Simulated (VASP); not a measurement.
The system is B.

```
B
1.0
     2.47413    0.00000    0.00000
    -1.23706    2.14266    0.00000
     0.00000    0.00000    9.66516
B
7
Direct
  0.00000 0.00000 0.00000
  0.33333 0.66667 0.14286
  0.00000 0.00000 0.28571
  0.66667 0.33333 0.42857
  0.33333 0.66667 0.57143
  0.00000 0.00000 0.71429
  0.66667 0.33333 0.85714
```

The cell was generated, and may not be a known phase.

| Quantity | Value |
| --- | --- |
| Program | VASP 6.6.1 |
| Task | relaxation of cell and atoms |
| Functional | PBE |
| Potentials or basis | VASP PAW PBE potentials, release 64 (B) |
| Cutoff | 600 eV |
| k mesh | 6 × 6 × 2 |
| Occupations | gaussian, width 0.1 eV |
| Spin | no spin polarisation |

At the start: pressure -24.4 GPa; volume 7.32 Å³/atom.

Problem. Where does the relaxation end?

Solution. Over 9 steps the energy falls by 80.3 meV/atom and the volume is 6.49 Å³/atom (-11.4 %); space group P-3m1 (No. 164, to 0.1 Å) before and after.

Step by step:
```csv
step,energy change (eV),largest force (eV/Å),pressure (GPa),volume (Å³)
1,0.0000,0.3280,-24.38,51.24
2,-0.4487,0.2954,13.39,43.38
3,-0.5493,0.3456,-0.26,45.54
4,-0.5492,0.3459,0.37,45.43
5,-0.5606,0.0645,0.68,45.30
6,-0.5607,0.0739,0.71,45.29
7,-0.5618,0.0583,-0.44,45.46
8,-0.5618,0.0574,-0.50,45.47
9,-0.5623,0.0285,-0.27,45.41
```

Final structure:
```yaml
crystal:
  lattice:
    - [2.39704, 0.00000, 0.00000]
    - [-1.19852, 2.07590, 0.00000]
    - [0.00000, 0.00000, 9.12479]
  atoms:
    - { symbol: B, position: [0.00000, 0.00000, 0.00000] }
    - { symbol: B, position: [0.33333, 0.66667, 0.14564] }
    - { symbol: B, position: [0.00000, 0.00000, 0.28610] }
    - { symbol: B, position: [0.66667, 0.33333, 0.43149] }
    - { symbol: B, position: [0.33333, 0.66667, 0.56851] }
    - { symbol: B, position: [0.00000, 0.00000, 0.71390] }
    - { symbol: B, position: [0.66667, 0.33333, 0.85436] }
```

Caveat: the k points lie up to 0.50 Å⁻¹ apart in the final cell; the highest band isn't always empty, so the run may have too few bands.

Timing: the PBE cell relaxation behind this (7 atoms in its input) took 47 s of wall time on one MPI rank of Intel Xeon Platinum 8488C (Sapphire Rapids). The command was `mpirun -np 1 vasp_std > vasp.out`. The host was shared with other jobs, which can slow a run.

Checking the settings:

There is a warning in the output of the VASP run above:

```
Your highest band is occupied at some k-points! Unless you are
performing a calculation for an insulator or semiconductor, without
unoccupied bands, you have included TOO FEW BANDS!! Please increase
the parameter NBANDS in file INCAR to ensure that the highest band
is unoccupied at all k-points. It is always recommended to include
a few unoccupied bands to accelerate the convergence of
molecular-dynamics runs (even for insulators or semiconductors),
since the presence of unoccupied bands improves wavefunction
prediction and helps to suppress 'band-crossings'.
```

With 14 bands the highest one wasn't always empty. A run without an empty band can't tell whether further states should be occupied, and if they should, its results are off.

So the calculation was run again with this line in the INCAR, and nothing else changed:

```
NBANDS = 20
```

The warning no longer appears.

|  | first run | second run |
| --- | --- | --- |
| relaxed volume per atom (Å³) | 6.49 | 6.50 |
| relaxed length of the first cell vector (Å) | 2.397 | 2.397 |
| relaxed length of the third cell vector (Å) | 9.125 | 9.145 |

Here the values hardly move, which could only be known by checking.

Both runs used VASP 6.6.1, the later one in a build with local bug fixes. The second took 40 s on one core of an Intel Xeon 6975P-C, on a shared host.
